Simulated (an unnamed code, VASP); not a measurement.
**HfSeS in two plane-wave programs**

Wanted: the spread between two codes on one cell, functional and k mesh. The cell is taken from a series of runs on this material, whose earlier steps may have relaxed, scaled, displaced or heated it; both programs get it as it stands.

Method: plane waves, with VASP 6.6.1 beside it; LDA, in the unnamed code.

## (1) The structure

The cell holds 3 atoms: 1 Hf, 1 S and 1 Se. Its edges and angles: a = 3.619 Å, b = 3.619 Å, c = 30.000 Å, α = 90.0°, β = 90.0°, γ = 120.0°. Vacuum lies along c.

## (2) VASP: zone-centre phonons, LDA, pair 1

Second derivatives magnify differences that forces hide, and they need a tight electronic threshold.

Lines of VASP's logs that name or quote its potential files are left out.

INCAR

```
SYSTEM = HfSeS
PREC = Accurate
ENCUT = 500
EDIFF = 1E-08
NELM = 120
ISMEAR = 0
SIGMA = 0.01
LREAL = .FALSE.
ALGO = Normal
GGA = CA
NBANDS = 17
LASPH = .TRUE.
LORBIT = 11
LWAVE = .FALSE.
LCHARG = .FALSE.
ISIF = 2
LDIPOL = .TRUE.
IDIPOL = 3
DIPOL = 0.5 0.5 0.332
LVHAR = .TRUE.
IBRION = 8
GGA_COMPAT = .FALSE.
EFERMI = MIDGAP
NELMDL = -8
KPAR = 2
```

POSCAR

```
HfSeS
1.0
    3.6190735974      0.0000000000      0.0000000000
   -1.8095367987      3.1342096735      0.0000000000
    0.0000000000      0.0000000000     30.0000000000
Hf S Se
1 1 1
Direct
    0.0000000000      0.0000000000      0.3347765706
    0.3333333333      0.6666666667      0.3808571340
    0.6666666667      0.3333333333      0.2810329621
```

KPOINTS

```
Automatic mesh
0
Gamma
12 12 1
0 0 0
```

The projector-augmented-wave data sets are Hf_pv, S and Se (LDA family, release 64).

Launch:

```console
> mpirun -np 2 vasp_std
```

Numbers of over 12 decimals in the logs are rounded to 6 here.

The log of the run:

```text
[banner, memory and clock lines left out]
running    2 mpi-ranks, on    1 nodes
 distrk:  each k-point on    1 cores,    2 groups
 distr:  one band on    1 cores,    1 groups

 POSCAR found type information on POSCAR HfS Se
 POSCAR found :  3 types and       3 ions
 LDA part: xc-table for (Slater(with rela. corr.)+CA(PZ))
 , standard interpolation
 POSCAR, INCAR and KPOINTS ok, starting setup
 FFT: planning ... GRIDC
 FFT: planning ... GRID_SOFT
 FFT: planning ... GRID
 WAVECAR not read
 entering main loop
       N       E                     dE             d eps       ncg     rms          rms(c)
DAV:   1     0.109483568461E+03    0.10948E+03   -0.89591E+03   806   0.882E+02
DAV:   2    -0.116815923855E+02   -0.12117E+03   -0.11815E+03   872   0.166E+02
DAV:   3    -0.251301355213E+02   -0.13449E+02   -0.13404E+02   912   0.557E+01
DAV:   4    -0.253405962369E+02   -0.21046E+00   -0.20982E+00   923   0.848E+00
DAV:   5    -0.253459924677E+02   -0.53962E-02   -0.53922E-02   947   0.126E+00
DAV:   6    -0.253462129356E+02   -0.22047E-03   -0.22039E-03   924   0.256E-01
DAV:   7    -0.253462237436E+02   -0.10808E-04   -0.10807E-04   979   0.537E-02
DAV:   8    -0.253462243131E+02   -0.56951E-06   -0.56948E-06   932   0.120E-02    0.527E+01
DAV:   9    -0.239443044133E+02    0.14019E+01   -0.41667E+00   748   0.950E+00    0.378E+01
DAV:  10    -0.238840457652E+02    0.60259E-01   -0.17730E+00   866   0.758E+00    0.910E+00
DAV:  11    -0.238015354382E+02    0.82510E-01   -0.33729E-01   814   0.346E+00    0.245E+00
DAV:  12    -0.238001150559E+02    0.14204E-02   -0.37314E-02   896   0.111E+00    0.281E-01
DAV:  13    -0.238001309705E+02   -0.15915E-04   -0.31609E-03   889   0.318E-01    0.179E-01
DAV:  14    -0.238002274296E+02   -0.96459E-04   -0.31553E-04   873   0.111E-01    0.189E-01
[...]
DAV:  24    -0.238013921269E+02   -0.49211E-05   -0.10342E-07   837   0.913E-04    0.498E-04
DAV:  25    -0.238013946046E+02   -0.24777E-05   -0.32379E-08   789   0.480E-04    0.161E-04
DAV:  26    -0.238013967738E+02   -0.21692E-05   -0.60257E-08   771   0.563E-04    0.675E-04
DAV:  27    -0.238013975181E+02   -0.74428E-06   -0.80157E-09   775   0.262E-04    0.134E-04
DAV:  28    -0.238013977055E+02   -0.18735E-06   -0.63152E-10   791   0.136E-04    0.947E-05
DAV:  29    -0.238013977877E+02   -0.82225E-07    0.27812E-10   658   0.658E-05    0.397E-05
DAV:  30    -0.238013978443E+02   -0.56544E-07    0.17913E-10   647   0.529E-05    0.322E-05
DAV:  31    -0.238013978506E+02   -0.63424E-08    0.47046E-10   663   0.174E-05
   1 F= -.23801398E+02 E0= -.23801398E+02  d E =0.000000E+00
 Linear response reoptimize wavefunctions to high precision
DAV:   1    -0.238013978565E+02   -0.59435E-08    0.45898E-10   669   0.202E-05
DAV:   2    -0.238013978566E+02   -0.70941E-10    0.48747E-10   638   0.632E-06
 Linear response DOF=           6
 Linear response progress:
  Degree of freedom:   1/  6
       N       E                     dE             d eps       ncg     rms          rms(c)
RMM:   1    -0.216393527794E+00   -0.21639E+00    0.39705E+00  2746   0.122E+01
RMM:   2    -0.219313154346E+00   -0.29196E-02   -0.39036E-02  3885   0.127E+00    0.578E-01
RMM:   3    -0.218928253120E+00    0.38490E-03   -0.17930E-03  5223   0.199E-01    0.217E-01
RMM:   4    -0.218589115468E+00    0.33914E-03   -0.21045E-04  5419   0.719E-02    0.151E-01
RMM:   5    -0.218276375184E+00    0.31274E-03   -0.37139E-05  5388   0.373E-02    0.129E-02
RMM:   6    -0.218253564873E+00    0.22810E-04   -0.61545E-06  5868   0.111E-02    0.606E-03
RMM:   7    -0.218258006279E+00   -0.44414E-05   -0.23437E-06  5507   0.442E-03    0.543E-03
RMM:   8    -0.218255737364E+00    0.22689E-05   -0.24599E-06  5849   0.159E-03    0.260E-03
RMM:   9    -0.218254812229E+00    0.92513E-06    0.23489E-07  6159   0.714E-04    0.186E-04
RMM:  10    -0.218254711250E+00    0.10098E-06   -0.47574E-07  6160   0.313E-04    0.581E-05
RMM:  11    -0.218254705166E+00    0.60847E-08    0.21025E-07  6104   0.182E-04    0.906E-05
RMM:  12    -0.218254691458E+00    0.13707E-07    0.26838E-08  5985   0.121E-04    0.173E-05
[...]
RMM:  16    -0.264126410348E+00    0.23022E-05   -0.69631E-07  1381   0.514E-04    0.163E-04
RMM:  17    -0.264124761724E+00    0.16486E-05   -0.34155E-07  1493   0.239E-04    0.141E-04
RMM:  18    -0.264122495588E+00    0.22661E-05   -0.37940E-07  1369   0.241E-04    0.846E-05
RMM:  19    -0.264121642296E+00    0.85329E-06   -0.34527E-07  1430   0.143E-04    0.260E-05
RMM:  20    -0.264121314504E+00    0.32779E-06   -0.19362E-07  1442   0.116E-04    0.330E-05
RMM:  21    -0.264121191002E+00    0.12350E-06   -0.10910E-07  1426   0.105E-04    0.714E-06
RMM:  22    -0.264121178017E+00    0.12985E-07   -0.10821E-07  1433   0.936E-05    0.382E-06
RMM:  23    -0.264121189095E+00   -0.11079E-07   -0.10784E-07  1410   0.899E-05    0.195E-06
RMM:  24    -0.264121225179E+00   -0.36084E-07   -0.10279E-07  1363   0.892E-05    0.154E-06
RMM:  25    -0.264121237064E+00   -0.11885E-07   -0.86859E-08  1320   0.864E-05    0.675E-07
RMM:  26    -0.264121275660E+00   -0.38595E-07   -0.98031E-08  1291   0.865E-05    0.365E-07
RMM:  27    -0.264121301953E+00   -0.26293E-07   -0.86863E-08  1214   0.862E-05    0.708E-07
RMM:  28    -0.264121323923E+00   -0.21970E-07   -0.11875E-07  1215   0.861E-05    0.290E-07
[...]
RMM:  17    -0.103011598473E+00    0.37701E-08    0.31836E-07  3564   0.436E-05    0.376E-07
RMM:  18    -0.103011600515E+00   -0.20423E-08    0.32646E-07  2838   0.433E-05    0.635E-07
RMM:  19    -0.103011600234E+00    0.28137E-09    0.33046E-07  2820   0.433E-05    0.101E-07
RMM:  20    -0.103011599862E+00    0.37214E-09    0.32832E-07  2748   0.433E-05    0.425E-08
 first order change of Fermi-energy   0.10486E-02
 force on displaced ion       2 direction 1 :  -5.444   0.001   0.001
 Linear response progress:
  Degree of freedom:   4/  6
       N       E                     dE             d eps       ncg     rms          rms(c)
RMM:   1    -0.160393430324E+00   -0.16039E+00   -0.81157E-02  1632   0.210E+00
RMM:   2    -0.136383306731E+00    0.24010E-01   -0.11667E-02  1131   0.540E-01    0.687E-01
RMM:   3    -0.134230249716E+00    0.21531E-02   -0.53850E-03  1055   0.266E-01    0.289E-01
RMM:   4    -0.134262024686E+00   -0.31775E-04   -0.38612E-04  1014   0.964E-02    0.129E-01
RMM:   5    -0.134452653649E+00   -0.19063E-03   -0.98481E-05  1206   0.365E-02    0.339E-02
RMM:   6    -0.134544333933E+00   -0.91680E-04   -0.11108E-05  1106   0.131E-02    0.114E-02
RMM:   7    -0.134592713597E+00   -0.48380E-04   -0.13939E-06  1158   0.537E-03    0.342E-03
RMM:   8    -0.134641084717E+00   -0.48371E-04   -0.12213E-06  1077   0.399E-03    0.140E-03
RMM:   9    -0.134662098281E+00   -0.21014E-04   -0.39793E-07  1169   0.204E-03    0.818E-04
RMM:  10    -0.134693861162E+00   -0.31763E-04   -0.95402E-07  1151   0.254E-03    0.905E-04
RMM:  11    -0.134694659673E+00   -0.79851E-06   -0.77146E-08  1171   0.761E-04    0.384E-04
RMM:  12    -0.134706888594E+00   -0.12229E-04   -0.22973E-07  1195   0.117E-03    0.162E-04
RMM:  13    -0.134706567164E+00    0.32143E-06    0.88355E-08  1233   0.619E-04    0.216E-04
RMM:  14    -0.134706102615E+00    0.46455E-06    0.11630E-07  1272   0.443E-04    0.815E-05
RMM:  15    -0.134705397711E+00    0.70490E-06    0.80310E-08  1270   0.241E-04    0.588E-05
RMM:  16    -0.134703844786E+00    0.15529E-05   -0.68631E-08  1279   0.198E-04    0.573E-05
RMM:  17    -0.134703540276E+00    0.30451E-06   -0.13951E-07  1243   0.768E-05    0.213E-05
RMM:  18    -0.134703185975E+00    0.35430E-06   -0.70054E-08  1220   0.789E-05    0.126E-05
RMM:  19    -0.134703043534E+00    0.14244E-06   -0.40697E-08  1208   0.638E-05    0.288E-06
RMM:  20    -0.134703052606E+00   -0.90719E-08   -0.31970E-08  1100   0.454E-05    0.147E-06
 first order change of Fermi-energy  -0.12045E+01
 force on displaced ion       2 direction 3 :  -0.000   0.000  -9.387
 Linear response progress:
  Degree of freedom:   5/  6
       N       E                     dE             d eps       ncg     rms          rms(c)
RMM:   1    -0.770406113795E-01   -0.77041E-01    0.62612E-02  6204   0.139E+00
RMM:   2    -0.787739373488E-01   -0.17333E-02   -0.22867E-03  4499   0.244E-01    0.359E-01
RMM:   3    -0.789440001679E-01   -0.17006E-03   -0.37846E-04  4377   0.874E-02    0.230E-01
RMM:   4    -0.794008013337E-01   -0.45680E-03   -0.22697E-04  4342   0.755E-02    0.304E-02
RMM:   5    -0.792660459334E-01    0.13476E-03   -0.19175E-05  4315   0.220E-02    0.177E-02
RMM:   6    -0.792551843885E-01    0.10862E-04   -0.18773E-06  4729   0.654E-03    0.928E-03
RMM:   7    -0.792722312362E-01   -0.17047E-04   -0.42770E-07  4312   0.335E-03    0.349E-03
RMM:   8    -0.792694571029E-01    0.27741E-05   -0.18074E-09  4715   0.893E-04    0.240E-03
RMM:   9    -0.792689615574E-01    0.49555E-06   -0.53766E-08  4593   0.348E-04    0.650E-04
RMM:  10    -0.792681685225E-01    0.79303E-06   -0.37053E-08  4407   0.349E-04    0.139E-04
RMM:  11    -0.792680762894E-01    0.92233E-07   -0.14478E-07  4753   0.115E-04    0.260E-05
RMM:  12    -0.792681045166E-01   -0.28227E-07   -0.56321E-08  4907   0.677E-05    0.175E-05
RMM:  13    -0.792681331221E-01   -0.28605E-07   -0.53493E-08  4829   0.520E-05    0.400E-06
RMM:  14    -0.792681401639E-01   -0.70419E-08   -0.35125E-08  4487   0.458E-05    0.400E-06
 first order change of Fermi-energy   0.15593E+00
 force on displaced ion       3 direction 1 :  -3.865  -0.000  -0.001
 Linear response progress:
  Degree of freedom:   6/  6
       N       E                     dE             d eps       ncg     rms          rms(c)
RMM:   1    -0.137776742741E+00   -0.13778E+00   -0.24680E-02  1652   0.175E+00
RMM:   2    -0.115013675719E+00    0.22763E-01   -0.85089E-03  1173   0.509E-01    0.563E-01
RMM:   3    -0.113145015342E+00    0.18687E-02   -0.52111E-03  1070   0.258E-01    0.352E-01
RMM:   4    -0.113101871212E+00    0.43144E-04   -0.48274E-04  1057   0.101E-01    0.150E-01
RMM:   5    -0.113257316554E+00   -0.15545E-03   -0.99806E-05  1181   0.390E-02    0.363E-02
RMM:   6    -0.113351599705E+00   -0.94283E-04   -0.14006E-05  1143   0.150E-02    0.130E-02
RMM:   7    -0.113404308354E+00   -0.52709E-04   -0.22364E-06  1163   0.655E-03    0.454E-03
RMM:   8    -0.113460489952E+00   -0.56182E-04   -0.22124E-06  1061   0.519E-03    0.118E-03
RMM:   9    -0.113478535602E+00   -0.18046E-04   -0.31361E-07  1108   0.178E-03    0.883E-04
RMM:  10    -0.113513963622E+00   -0.35428E-04   -0.12999E-06  1149   0.290E-03    0.930E-04
RMM:  11    -0.113518088332E+00   -0.41247E-05   -0.45763E-07  1148   0.102E-03    0.419E-04
RMM:  12    -0.113533394163E+00   -0.15306E-04   -0.52804E-07  1175   0.130E-03    0.333E-04
RMM:  13    -0.113534393388E+00   -0.99922E-06    0.20714E-08  1236   0.841E-04    0.334E-04
RMM:  14    -0.113533664707E+00    0.72868E-06   -0.26480E-08  1202   0.213E-04    0.202E-04
[...]
RMM:  19    -0.113530219383E+00    0.83091E-07   -0.99954E-08  1233   0.700E-05    0.880E-06
RMM:  20    -0.113530155169E+00    0.64215E-07   -0.66591E-08  1206   0.661E-05    0.403E-06
RMM:  21    -0.113530174273E+00   -0.19105E-07   -0.29853E-08  1177   0.576E-05    0.129E-06
RMM:  22    -0.113530204667E+00   -0.30394E-07   -0.47767E-08  1161   0.564E-05    0.126E-06
RMM:  23    -0.113530264529E+00   -0.59862E-07   -0.48009E-08  1110   0.548E-05    0.120E-06
RMM:  24    -0.113530314678E+00   -0.50149E-07   -0.41377E-08  1122   0.544E-05    0.448E-07
RMM:  25    -0.113530336558E+00   -0.21881E-07   -0.46621E-08   980   0.535E-05    0.505E-07
RMM:  26    -0.113530340271E+00   -0.37120E-08   -0.36162E-08   927   0.534E-05    0.176E-07
 first order change of Fermi-energy  -0.78712E+00
 force on displaced ion       3 direction 3 :  -0.000   0.000  -9.811
 Linear response finished
```

OUTCAR, selected parts (step 2):

```text
ion  position               nearest neighbor table
   1  0.000  0.000  0.335-   2 2.51   2 2.51   2 2.51   3 2.64   3 2.64   3 2.64
   2  0.333  0.667  0.381-   1 2.51   1 2.51   1 2.51
   3  0.667  0.333  0.281-   1 2.64   1 2.64   1 2.64

  LATTYP: Found a hexagonal cell.
 ALAT       =     3.6190735974
 C/A-ratio  =     8.2894141809

 Subroutine GETGRP returns: Found  6 space group operations
 (whereof  6 operations were pure point group operations)

The static configuration has the point symmetry C_3v.

 Found     19 irreducible k-points:

   k-points           NKPTS =     19   k-points in BZ     NKDIM =     19   number of bands    NBANDS=     17

   dimension x,y,z NGX =    28 NGY =   28 NGZ =  224
   dimension x,y,z NGXF=    56 NGYF=   56 NGZF=  448

   ENCUT  =  500.0 eV  36.75 Ry    6.06 a.u.   6.60  6.60 54.70*2*pi/ulx,y,z

   NELECT =      22.0000    total number of electrons

 k-points in reciprocal lattice and weights: Automatic mesh
   0.00000000  0.00000000  0.00000000       0.007
   0.08333333  0.00000000  0.00000000       0.042
   0.16666667  0.00000000  0.00000000       0.042
   0.25000000  0.00000000  0.00000000       0.042
   0.33333333  0.00000000  0.00000000       0.042
   0.41666667 -0.00000000  0.00000000       0.042
   0.50000000  0.00000000  0.00000000       0.021
   0.08333333  0.08333333  0.00000000       0.042
   0.16666667  0.08333333  0.00000000       0.083
[...]
0.33333333  0.25000000  0.00000000       0.083
   0.33333333  0.33333333  0.00000000       0.014

 dipolmoment           0.000000      0.000000     -0.004109 electrons x Angstroem

 average (electrostatic) potential at core
       1 -46.8658       2 -95.4268       3 -67.4567

  Total       -0.0556754     -0.0556754     -0.0676139      0.0000000     -0.0000000      0.0000000
  in kB       -0.2621361     -0.2621361     -0.3183465      0.0000000     -0.0000000      0.0000000
  external PRESSURE =      -0.2808729 kB  Pullay stress =       0.0000000 kB

  energy-cutoff  :      500.00
  volume of cell :      340.29
      direct lattice vectors                 reciprocal lattice vectors
     3.619073597  0.000000000  0.000000000     0.276313806  0.159529850  0.000000000
    -1.809536799  3.134209674  0.000000000     0.000000000  0.319059701  0.000000000
     0.000000000  0.000000000 30.000000000     0.000000000  0.000000000  0.033333333

 POSITION                                       TOTAL-FORCE (eV/Angst)
 -----------------------------------------------------------------------------------
      0.00000      0.00000     10.04330         0.000000     -0.000000      0.019667
     -0.00000      2.08947     11.42571        -0.000000      0.000000     -0.028586
      1.80954      1.04474      8.43099         0.000000     -0.000000      0.008919
 -----------------------------------------------------------------------------------
    total drift:                                0.000000     -0.000000     -0.000126

 Eigenvectors and eigenvalues of the dynamical matrix
 ----------------------------------------------------

   1 f  =    9.174203 THz    57.643216 2PiTHz  306.018462 cm-1    37.941437 meV
             X         Y         Z           dx          dy          dz
      0.000000  0.000000 10.043297     0.000000   -0.000000    0.401779
     -0.000000  2.089473 11.425714    -0.000000   -0.000000   -0.913130
      1.809537  1.044737  8.430989     0.000000   -0.000000    0.069049

   2 f  =    6.922207 THz    43.493509 2PiTHz  230.899967 cm-1    28.627934 meV
             X         Y         Z           dx          dy          dz
      0.000000  0.000000 10.043297     0.170913    0.000001    0.000000
     -0.000000  2.089473 11.425714    -0.926975   -0.000003    0.000000
      1.809537  1.044737  8.430989     0.333925    0.000001   -0.000000

   3 f  =    6.922207 THz    43.493509 2PiTHz  230.899967 cm-1    28.627934 meV
             X         Y         Z           dx          dy          dz
      0.000000  0.000000 10.043297     0.000001   -0.170913   -0.000000
     -0.000000  2.089473 11.425714    -0.000003    0.926975   -0.000000
      1.809537  1.044737  8.430989     0.000001   -0.333925    0.000000

   4 f  =    6.691806 THz    42.045860 2PiTHz  223.214635 cm-1    27.675075 meV
             X         Y         Z           dx          dy          dz
      0.000000  0.000000 10.043297    -0.000000   -0.000000    0.544729
     -0.000000  2.089473 11.425714     0.000000    0.000000    0.177708
      1.809537  1.044737  8.430989    -0.000000   -0.000000   -0.819567

   5 f  =    3.279081 THz    20.603075 2PiTHz  109.378374 cm-1    13.561184 meV
             X         Y         Z           dx          dy          dz
      0.000000  0.000000 10.043297    -0.595360   -0.000016    0.000000
     -0.000000  2.089473 11.425714     0.172880    0.000005    0.000000
      1.809537  1.044737  8.430989     0.784639    0.000021    0.000000

   6 f  =    3.279081 THz    20.603075 2PiTHz  109.378374 cm-1    13.561184 meV
             X         Y         Z           dx          dy          dz
      0.000000  0.000000 10.043297    -0.000016    0.595360   -0.000000
     -0.000000  2.089473 11.425714     0.000005   -0.172880   -0.000000
      1.809537  1.044737  8.430989     0.000021   -0.784639   -0.000000

   7 f/i=    0.000804 THz     0.005052 2PiTHz    0.026818 cm-1     0.003325 meV
             X         Y         Z           dx          dy          dz
      0.000000  0.000000 10.043297    -0.161214   -0.768339   -0.000000
     -0.000000  2.089473 11.425714    -0.068363   -0.325816   -0.000000
      1.809537  1.044737  8.430989    -0.107262   -0.511205   -0.000000

   8 f/i=    0.000804 THz     0.005052 2PiTHz    0.026818 cm-1     0.003325 meV
             X         Y         Z           dx          dy          dz
      0.000000  0.000000 10.043297    -0.768339    0.161214   -0.000000
     -0.000000  2.089473 11.425714    -0.325816    0.068363   -0.000000
      1.809537  1.044737  8.430989    -0.511205    0.107262   -0.000000

   9 f/i=    0.589968 THz     3.706877 2PiTHz   19.679208 cm-1     2.439910 meV
             X         Y         Z           dx          dy          dz
      0.000000  0.000000 10.043297     0.000000    0.000000   -0.736101
     -0.000000  2.089473 11.425714     0.000000    0.000000   -0.366897
      1.809537  1.044737  8.430989     0.000000    0.000000   -0.568808

 ELASTIC MODULI CONTR FROM IONIC RELAXATION (kBar)
 Direction    XX          YY          ZZ          XY          YZ          ZX
 --------------------------------------------------------------------------------
 XX         -98.3106    -58.6278   -141.4063      0.0000     55.6431     -0.0000
 YY         -58.6278    -98.3106   -141.4063     -0.0000    -55.6431      0.0000
 ZZ        -141.4063   -141.4063   -257.6011      0.0000     -0.0000     -0.0000
 XY           0.0000     -0.0000      0.0000    -19.8414     -0.0000     51.5753
 YZ          55.6431    -55.6431     -0.0000     -0.0000   -160.8295      0.0000
 ZX          -0.0000      0.0000     -0.0000     51.5753      0.0000   -136.6462
 --------------------------------------------------------------------------------

 vacuum level on the upper side and lower side of the slab         1.868         1.933
```

The gap is read on the k-mesh alone, so it is an upper bound where the band edges lie off the mesh. Energies printed during the response cycles are not total energies of the cell. Harder data sets than Hf_pv exist (the GW ones), and pressures, volumes and forces can shift noticeably with them.

## Rerun: the dipole correction in a response run

The input of VASP's phonon run in step 2 combines linear response (IBRION = 8) with the dipole correction (LDIPOL). VASP doesn't warn of that, but in this version the combination can spoil the modes that move atoms along the normal. The modes show it: a free slab can be moved in any direction at no cost, so three of them must be zero, yet only two lie within 10 cm⁻¹ of zero.

The rerun leaves the dipole correction out. Changes to INCAR:

```diff
-LDIPOL = .TRUE.
-IDIPOL = 3
-DIPOL = 0.5 0.5 0.332
-LVHAR = .TRUE.
-KPAR = 2
+KPAR = 4
```

KPAR shares the k points among the ranks. The runs of the test:

| run | LDIPOL |
| --- | --- |
| first run | on |
| rerun | off |
| finite displacements | on |

The modes in cm⁻¹, with imaginary ones negative and each column sorted, so that a row need not be the same vibration throughout:

| no. | first run | rerun | finite displacements |
| --- | --- | --- | --- |
| 1 | -19.7 | -0.1 | -0.1 |
| 2 | 0.0 | 0.0 | 0.0 |
| 3 | 0.0 | 0.0 | 0.0 |
| 4 | 109.4 | 109.4 | 109.3 |
| 5 | 109.4 | 109.4 | 109.3 |
| 6 | 223.2 | 222.9 | 223.0 |
| 7 | 230.9 | 230.9 | 230.8 |
| 8 | 230.9 | 230.9 | 230.8 |
| 9 | 306.0 | 312.8 | 313.3 |

Finite displacements (IBRION = 6) are an independent check, and do work with the dipole correction. Row by row, the rerun and that check differ by at most 0.5 cm⁻¹. The first run was on 2 MPI ranks of Intel Xeon 6975P-C (Granite Rapids), shared host. The new runs used another build of VASP 6.6.1, on 4 MPI ranks of AMD EPYC (Zen 3) in a virtual machine, shared host.

Row by row, the first run and the rerun differ most at no. 1 (-19.7 against -0.1 cm⁻¹) and no. 9 (306.0 against 312.8 cm⁻¹). The new values replace the first ones. The other numbers above are still those of the first settings.

(Part 1 of 2 ends here.)

[Lines on the potential files, build, host, timing and source positions are cut from VASP's logs without a mark.]

[Logs are printed without paths, hosts, clocks, repeated set-up lines and the standing remarks that a program may print on its own settings, such as how far it seeks lower states.]

[Hosts, paths, dates, database ids (printed as entryN), source tags and the programs' standing remarks are cut or masked in the printed files.]

[VASP runs that did not converge can be left out without a line of their own.]
